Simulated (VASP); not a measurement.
# GW on MoS2, part 3 of 5

How does the gap of MoS2 change from the starting functional to GW? The cell has space group P6_3/mmc. The start is a cell from a database of measured crystal structures.

VASP 6.6.1, plane waves and PAW; the level of theory is named at each step.

So far, gap on the k-mesh (eV): step 4 (empty bands, functional LDA) 0.935.

The database entry behind the starting cell differs from later determinations by our own check (about 0.3 % long), so it need not match the best structure at ambient conditions.

## (5) evGW0

This step: evGW0 on LDA, no spin polarisation; plane waves and PAW (Mo_sv_GW, S_GW) (VASP 6.6.1).

The lowest NBANDSGW levels in G are updated for four passes while W stays fixed, so the result depends less on the starting levels.

The input, INCAR:

```
SYSTEM = MoS2
PREC = Accurate
ENCUT = 370
ISMEAR = 0
SIGMA = 0.01
LREAL = .FALSE.
GGA = CA
NBANDS = 448
LASPH = .TRUE.
ALGO = EVGW0
NELMGW = 4
ENCUTGW = 150
NOMEGA = 48
PRECFOCK = Fast
NBANDSGW = 36
LWAVE = .FALSE.
LCHARG = .FALSE.
```

The input, POSCAR:

```
MoS2
1.0
    3.1690000000      0.0000000000      0.0000000000
   -1.5845000000      2.7444345046      0.0000000000
    0.0000000000      0.0000000000     12.3240000000
Mo S
2 4
Direct
    0.3333333333      0.6666666667      0.2500000000
    0.6666666667      0.3333333333      0.7500000000
    0.3333333333      0.6666666667      0.6247813319
    0.6666666667      0.3333333333      0.1247813319
    0.3333333333      0.6666666667      0.8752186681
    0.6666666667      0.3333333333      0.3752186681
```

The input, KPOINTS:

```
Automatic mesh
0
Gamma
3 3 1
0 0 0
```

Potentials, in the order of the species: Mo_sv_GW and S_GW (LDA family, release 64).

Command:

```
> mpirun -np 4 vasp_std
```

The program printed:

```text
[banner, memory and clock lines left out]
running    4 mpi-ranks, on    1 nodes
 distrk:  each k-point on    4 cores,    1 groups
 distr:  one band on    1 cores,    4 groups

 POSCAR found type information on POSCAR MoS
 POSCAR found :  2 types and       6 ions
|                                                                             |
|           W    W    AA    RRRRR   N    N  II  N    N   GGGG   !!!           |
|           W    W   A  A   R    R  NN   N  II  NN   N  G    G  !!!           |
|           W    W  A    A  R    R  N N  N  II  N N  N  G       !!!           |
|           W WW W  AAAAAA  RRRRR   N  N N  II  N  N N  G  GGG   !            |
|           WW  WW  A    A  R   R   N   NN  II  N   NN  G    G                |
|           W    W  A    A  R    R  N    N  II  N    N   GGGG   !!!           |
|                                                                             |
|     The default for ENCUTGWSOFT is different in this version of VASP.       |
|     please manually set ENCUTGWSOFT =150 in the INCAR file.                 |
|                                                                             |

 LDA part: xc-table for (Slater(with rela. corr.)+CA(PZ))
 , standard interpolation
 found WAVECAR, reading the header
 POSCAR, INCAR and KPOINTS ok, starting setup
 FFT: planning ... GRIDC
 FFT: planning ... GRID_SOFT
 FFT: planning ... GRID
 reading WAVECAR
 the WAVECAR file was read successfully
 initial charge from wavefunction
 available memory per node:     92.02 GB, setting MAXMEM to     94225

 The Fermi energy was updated, please check that it is located mid-gap
 values below the HOMO (VB) or above the LUMO (CB) will cause erroneous energies
 E-fermi :   7.7928

 calculate exact exchange contribution
 the WAVEDER file was read successfully
|                                                                             |
|           W    W    AA    RRRRR   N    N  II  N    N   GGGG   !!!           |
|           W    W   A  A   R    R  NN   N  II  NN   N  G    G  !!!           |
|           W    W  A    A  R    R  N N  N  II  N N  N  G       !!!           |
|           W WW W  AAAAAA  RRRRR   N  N N  II  N  N N  G  GGG   !            |
|           WW  WW  A    A  R   R   N   NN  II  N   NN  G    G                |
|           W    W  A    A  R    R  N    N  II  N    N   GGGG   !!!           |
|                                                                             |
|     Automatic setting of frequency mesh for GW failed. Frequency mesh       |
|     properly not suitable for determining QP energies. Consider             |
|     increasing number of kpoints.                                           |
|                                                                             |

energies w=
    0.000    0.000    0.920    0.000    1.837    0.000    2.746    0.000
    3.644    0.000    4.529    0.000    5.400    0.000    6.254    0.000
    7.093    0.000    7.916    0.000    8.724    0.000    9.519    0.000
   10.303    0.000   11.078    0.000   11.846    0.000   12.610    0.000
   13.373    0.000   14.139    0.000   14.910    0.000   15.691    0.000
   16.486    0.000   17.298    0.000   18.134    0.000   18.999    0.000
   19.898    0.000   20.839    0.000   21.832    0.000   22.884    0.000
   24.009    0.000   25.221    0.000   26.538    0.000   27.978    0.000
   29.571    0.000   31.351    0.000   33.360    0.000   35.655    0.000
   38.312    0.000   41.437    0.000   45.173    0.000   49.730    0.000
   55.423    0.000   62.742    0.000   72.499    0.000   86.146    0.000
  106.547    0.000  140.265    0.000  206.362    0.000  393.279    0.000
 responsefunction array rank=     468
 LDA part: xc-table for (Slater(with rela. corr.)+CA(PZ))
 , standard interpolation

 min. memory requirement per mpi rank    312.7 MB, per node   1250.7 MB

 allocating  12 responsefunctions rank=   468
 shmem allocating  48 responsefunctions rank=   468
 response function shared by NCSHMEM nodes    1
 Doing           12  frequencies on each core in blocks of           48
NQ=   1    0.0000    0.0000    0.0000,
|.........|.........|.........|.........|.........|.........|.........|.........
 performed        294000 updates of chi_q(r,r)
 total number of BLAS operations        504.65 Gflops
NQ=   2    0.3333   -0.0000    0.0000,
|.........|.........|.........|.........|.........|.........|.........|.........
 performed        781000 updates of chi_q(r,r)
 total number of BLAS operations       1287.88 Gflops
NQ=   3    0.3333    0.3333    0.0000,
|.........|.........|.........|.........|.........|.........|.........|.........
 performed       1139000 updates of chi_q(r,r)
 total number of BLAS operations       1908.49 Gflops
 resolving degeneracies of screened two electron integrals

 calculate QP shifts <psi_nk| G(iteration)W_0 |psi_nk>: iteration 1
 allocating  12 responsefunctions rank=   468
 shmem allocating  48 responsefunctions rank=   468
 response function shared by NCSHMEM nodes    1
 Doing           12  frequencies on each core in blocks of           48
NQ=   1    0.0000    0.0000    0.0000,
|.........|.........|.........|.........|.........|.........|.........|.........
 performed        294000 updates of chi_q(r,r)
 total number of BLAS operations        504.65 Gflops
NQ=   2    0.3333   -0.0000    0.0000,
|.........|.........|.........|.........|.........|.........|.........|.........
 performed        781000 updates of chi_q(r,r)
 total number of BLAS operations       1287.88 Gflops
NQ=   3    0.3333    0.3333    0.0000,
|.........|.........|.........|.........|.........|.........|.........|.........
 performed       1139000 updates of chi_q(r,r)
 total number of BLAS operations       1908.49 Gflops
 resolving degeneracies of screened two electron integrals

 calculate QP shifts <psi_nk| G(iteration)W_0 |psi_nk>: iteration 2
 allocating  12 responsefunctions rank=   468
 shmem allocating  48 responsefunctions rank=   468
 response function shared by NCSHMEM nodes    1
 Doing           12  frequencies on each core in blocks of           48
NQ=   1    0.0000    0.0000    0.0000,
|.........|.........|.........|.........|.........|.........|.........|.........
 performed        294000 updates of chi_q(r,r)
 total number of BLAS operations        504.65 Gflops
NQ=   2    0.3333   -0.0000    0.0000,
|.........|.........|.........|.........|.........|.........|.........|.........
 performed        781000 updates of chi_q(r,r)
 total number of BLAS operations       1287.88 Gflops
NQ=   3    0.3333    0.3333    0.0000,
|.........|.........|.........|.........|.........|.........|.........|.........
 performed       1139000 updates of chi_q(r,r)
 total number of BLAS operations       1908.49 Gflops
 resolving degeneracies of screened two electron integrals

 calculate QP shifts <psi_nk| G(iteration)W_0 |psi_nk>: iteration 3
 allocating  12 responsefunctions rank=   468
 shmem allocating  48 responsefunctions rank=   468
 response function shared by NCSHMEM nodes    1
 Doing           12  frequencies on each core in blocks of           48
NQ=   1    0.0000    0.0000    0.0000,
|.........|.........|.........|.........|.........|.........|.........|.........
 performed        294000 updates of chi_q(r,r)
 total number of BLAS operations        504.65 Gflops
NQ=   2    0.3333   -0.0000    0.0000,
|.........|.........|.........|.........|.........|.........|.........|.........
 performed        781000 updates of chi_q(r,r)
 total number of BLAS operations       1287.88 Gflops
NQ=   3    0.3333    0.3333    0.0000,
|.........|.........|.........|.........|.........|.........|.........|.........
 performed       1139000 updates of chi_q(r,r)
 total number of BLAS operations       1908.49 Gflops
 resolving degeneracies of screened two electron integrals

 calculate QP shifts <psi_nk| G(iteration)W_0 |psi_nk>: iteration 4
 entering main loop
```

Wall time 4.5 min (4 MPI ranks of Intel Xeon 6975P-C (Granite Rapids), shared host); peak memory 1.5 GiB.

Parts of OUTCAR (step 5):

```text
   k-points           NKPTS =      3   k-points in BZ     NKDIM =      9   number of bands    NBANDS=    448

   NELECT =      52.0000    total number of electrons

 E-fermi :   7.7928

 QP shifts <psi_nk| G(iteration)W_0 |psi_nk>: iteration 1
 for sc-GW calculations column KS-energies equals QP-energies in previous step
 and V_xc(KS)=  KS-energies - (<T + V_ion + V_H > + <T+V_H+V_ion>^1  + <V_x>^1)
 k-point   1 :       0.0000    0.0000    0.0000
  band No.  KS-energies  QP-energies   sigma(KS)   V_xc(KS)     V^pw_x(r,r')   Z            occupation Imag(sigma)
    ...
     23       5.0384       4.8941     -16.4401     -16.2482     -18.0580       0.7519       2.0000       0.2665
     24       6.0877       5.6513     -14.4783     -13.9018     -16.4516       0.7571       2.0000       0.2632
     25       6.1403       6.1172     -15.4217     -15.3910     -16.3228       0.7538       2.0000       0.2090
     26       7.3252       7.3119     -16.4096     -16.3919     -17.0296       0.7513       2.0000       0.1530
     27       9.3595      10.0056     -14.9286     -15.7812     -10.6259       0.7579       0.0000      -0.2838
     28       9.3595      10.0056     -14.9286     -15.7812     -10.6259       0.7579       0.0000      -0.2838
     29       9.3799      10.0175     -14.8428     -15.6841     -10.5425       0.7579       0.0000      -0.2841
     30       9.3799      10.0175     -14.8428     -15.6841     -10.5425       0.7579       0.0000      -0.2841
    ...

 k-point   2 :       0.3333   -0.0000    0.0000
  band No.  KS-energies  QP-energies   sigma(KS)   V_xc(KS)     V^pw_x(r,r')   Z            occupation Imag(sigma)
    ...
     23       5.2271       4.9518     -15.4874     -15.1217     -17.3673       0.7526       2.0000       0.2819
     24       5.2618       4.8534     -14.6607     -14.1166     -16.7742       0.7505       2.0000       0.2979
     25       5.4668       5.3788     -15.1962     -15.0798     -16.4646       0.7565       2.0000       0.2495
     26       5.7232       5.6593     -15.5914     -15.5068     -16.7803       0.7549       2.0000       0.2349
     27       8.6816       9.3373     -15.3095     -16.1791     -11.0626       0.7541       0.0000      -0.2838
     28       8.8123       9.5381     -16.1806     -17.1495     -11.9251       0.7491       0.0000      -0.2834
     29       8.9633       9.6881     -16.2780     -17.2477     -11.9685       0.7475       0.0000      -0.2939
     30       9.4172      10.1033     -16.0117     -16.9266     -11.5592       0.7499       0.0000      -0.3342
    ...

 QP shifts <psi_nk| G(iteration)W_0 |psi_nk>: iteration 2
 k-point   1 :       0.0000    0.0000    0.0000
  band No. old QP-enery  QP-energies   sigma(KS)   T+V_ion+V_H  V^pw_x(r,r')   Z            occupation Imag(sigma)
    ...
     23       4.8941       4.8724     -16.4212      21.2866     -18.0580       0.7555       2.0000       0.2667
     24       5.6513       5.5854     -14.4250      19.9895     -16.4516       0.7593       2.0000       0.2712
     25       6.1172       6.1288     -15.3989      21.5314     -16.3228       0.7594       2.0000       0.2137
     26       7.3119       7.3276     -16.3844      23.7171     -17.0296       0.7560       2.0000       0.1618
     27      10.0056      10.0973     -15.0147      25.1407     -10.6259       0.7615       0.0000      -0.2914
     28      10.0056      10.0973     -15.0147      25.1407     -10.6259       0.7615       0.0000      -0.2914
     29      10.0175      10.1085     -14.9270      25.0640     -10.5425       0.7613       0.0000      -0.2913
     30      10.0175      10.1085     -14.9270      25.0640     -10.5425       0.7613       0.0000      -0.2913
    ...

 QP shifts <psi_nk| G(iteration)W_0 |psi_nk>: iteration 3
 k-point   1 :       0.0000    0.0000    0.0000
  band No. old QP-enery  QP-energies   sigma(KS)   T+V_ion+V_H  V^pw_x(r,r')   Z            occupation Imag(sigma)
    ...
     23       4.8724       4.8680     -16.4200      21.2866     -18.0580       0.7558       2.0000       0.2667
     24       5.5854       5.5744     -14.4186      19.9895     -16.4516       0.7596       2.0000       0.2723
     25       6.1288       6.1314     -15.3991      21.5314     -16.3228       0.7599       2.0000       0.2139
     26       7.3276       7.3306     -16.3855      23.7171     -17.0296       0.7562       2.0000       0.1622
     27      10.0973      10.1100     -15.0267      25.1407     -10.6259       0.7615       0.0000      -0.2926
     28      10.0973      10.1100     -15.0267      25.1407     -10.6259       0.7615       0.0000      -0.2926
     29      10.1085      10.1212     -14.9389      25.0640     -10.5425       0.7614       0.0000      -0.2924
     30      10.1085      10.1212     -14.9389      25.0640     -10.5425       0.7614       0.0000      -0.2924
    ...

 QP shifts <psi_nk| G(iteration)W_0 |psi_nk>: iteration 4
 k-point   1 :       0.0000    0.0000    0.0000
  band No. old QP-enery  QP-energies   sigma(KS)   T+V_ion+V_H  V^pw_x(r,r')   Z            occupation Imag(sigma)
    ...
     23       4.8680       4.8670     -16.4200      21.2866     -18.0580       0.7559       2.0000       0.2667
     24       5.5744       5.5724     -14.4178      19.9895     -16.4516       0.7597       2.0000       0.2724
     25       6.1314       6.1317     -15.3996      21.5314     -16.3228       0.7599       2.0000       0.2139
     26       7.3306       7.3309     -16.3861      23.7171     -17.0296       0.7562       2.0000       0.1623
     27      10.1100      10.1117     -15.0285      25.1407     -10.6259       0.7615       0.0000      -0.2928
     28      10.1100      10.1117     -15.0285      25.1407     -10.6259       0.7615       0.0000      -0.2928
     29      10.1212      10.1228     -14.9407      25.0640     -10.5425       0.7614       0.0000      -0.2926
     30      10.1212      10.1228     -14.9407      25.0640     -10.5425       0.7614       0.0000      -0.2926
    ...

[... 8 parts as in an earlier step ...]

[... 8 further parts left out ...]
```

This step gave:

```yaml
quasiparticle_gap_on_the_mesh: 1.787 eV
smallest_direct_quasiparticle_gap_on_the_mesh: 2.377 eV
gap_of_the_starting_orbitals_on_the_mesh: 0.9352 eV
```

QP gap by iteration, by row:

```
iteration  gap (eV)  direct gap (eV)
        1     1.685            2.282
        2     1.774            2.365
        3     1.786            2.375
        4     1.787            2.377
```

GW takes the gap from 0.935 to 1.787 eV. The mesh misses a band edge: at the starting level the path gave a gap 0.09 eV smaller. Spin-orbit coupling is left out. The value holds for 448 bands, ENCUTGW = 150 eV and this mesh, and isn't shown to be converged in them. VASP warns that the automatic setting of its frequency mesh failed and advises more k points, so the value is in doubt.

## A fault in the set-up: too few frequencies

The log of the run of step 5 flags a fault:

```text
 -----------------------------------------------------------------------------
|                                                                             |
|           W    W    AA    RRRRR   N    N  II  N    N   GGGG   !!!           |
|           W    W   A  A   R    R  NN   N  II  NN   N  G    G  !!!           |
|           W    W  A    A  R    R  N N  N  II  N N  N  G       !!!           |
|           W WW W  AAAAAA  RRRRR   N  N N  II  N  N N  G  GGG   !            |
|           WW  WW  A    A  R   R   N   NN  II  N   NN  G    G                |
|           W    W  A    A  R    R  N    N  II  N    N   GGGG   !!!           |
|                                                                             |
|     Automatic setting of frequency mesh for GW failed. Frequency mesh       |
|     properly not suitable for determining QP energies. Consider             |
|     increasing number of kpoints.                                           |
|                                                                             |
 -----------------------------------------------------------------------------
```

With NOMEGA = 48 and the range left to VASP, the grid reaches 393 eV, and near 10 eV its points lie 0.78 eV apart. Its first step, 0.92 eV, is too large beside a starting gap of 0.94 eV. The warning suggests more k points, but the grid itself can be refined on the same mesh. A coarse grid also brings a wide broadening, because the default CSHIFT goes as OMEGAMAX/NOMEGA, and that shifts the quasiparticle levels.

The cure is more frequencies, with the end of the grid's dense part (OMEGAMAX) set by hand. CSHIFT is fixed as well, or the broadening would change with every grid. After a fresh ground state and empty bands, the GW step runs with these changes:

```diff
-NOMEGA = 48
+NOMEGA = 384
+MAXMEM = 1400
+OMEGAMAX = 30
+CSHIFT = 0.2
```

MAXMEM only caps each rank's memory. Started by `mpirun -np 16 vasp_std`, it gives these band edges in OUTCAR:

```text
 k-point   1 :       0.0000    0.0000    0.0000
  band No. old QP-enery  QP-energies   sigma(KS)   T+V_ion+V_H  V^pw_x(r,r')   Z            occupation Imag(sigma)
    ...
     26       7.4071       7.4091     -16.3073      23.7171     -17.0296       0.7441       2.0000       0.0175
    ...
 k-point   3 :       0.3333    0.3333    0.0000
  band No. old QP-enery  QP-energies   sigma(KS)   T+V_ion+V_H  V^pw_x(r,r')   Z            occupation Imag(sigma)
    ...
     27       8.9853       8.9900     -16.8214      25.8131     -12.2702       0.7281       0.0000      -0.0480
```

All runs of the test:

| run | NOMEGA | OMEGAMAX (eV) | CSHIFT (eV) | spacing near 10 eV (eV) | grid warning | gap (eV) | wall time |
| --- | --- | --- | --- | --- | --- | --- | --- |
| first run | 48 | default | default | 0.78 | yes | 1.787 | 4.5 min |
| the same again | 48 | default | default | 0.78 | yes | 1.788 | 6.7 min |
| test | 192 | 30 | 0.4 | 0.31 | no | 1.602 | 5 min |
| test | 192 | 30 | 0.2 | 0.31 | no | 1.584 | 4 min |
| rerun | 384 | 30 | 0.2 | 0.15 | no | 1.581 | 6.8 min |

Doubling the grid from 192 to 384 points moves the gap by 3 meV, and the warning is gone. Halving the broadening from 0.4 to 0.2 eV moves it by 18 meV. So the frequency integration is now good to about 0.02 eV. The first run was on 4 MPI ranks of Intel Xeon 6975P-C (Granite Rapids), shared host. The new runs used another build of VASP 6.6.1, on 16 MPI ranks of AMD EPYC (Zen 4) in a virtual machine, shared host.

The quasiparticle gap on this mesh is 1.58 eV, not 1.79 eV: the first grid put it 0.21 eV (13 %) too high. The GW correction to the starting gap is +0.65 eV in place of +0.85 eV. The smallest direct gap goes from 2.38 to 2.16 eV. Anything else that rests on VASP's first quasiparticle levels still carries the first grid's error. The reruns keep the bands, response cutoff and k mesh of the first, so they say nothing about convergence in those.

(Continued in part 4 of 5.)

[Lines on the potential files, build, host, timing and source positions are cut from VASP's logs without a mark.]

[Logs are printed without paths, hosts, clocks, repeated set-up lines and the standing remarks that a program may print on its own settings, such as how far it seeks lower states.]

[Hosts, paths, dates, database ids (printed as entryN), source tags and the programs' standing remarks are cut or masked in the printed files.]

[Pressures printed for these runs are not shown converged in the cutoff: they can be off by several GPa and have the wrong sign.]
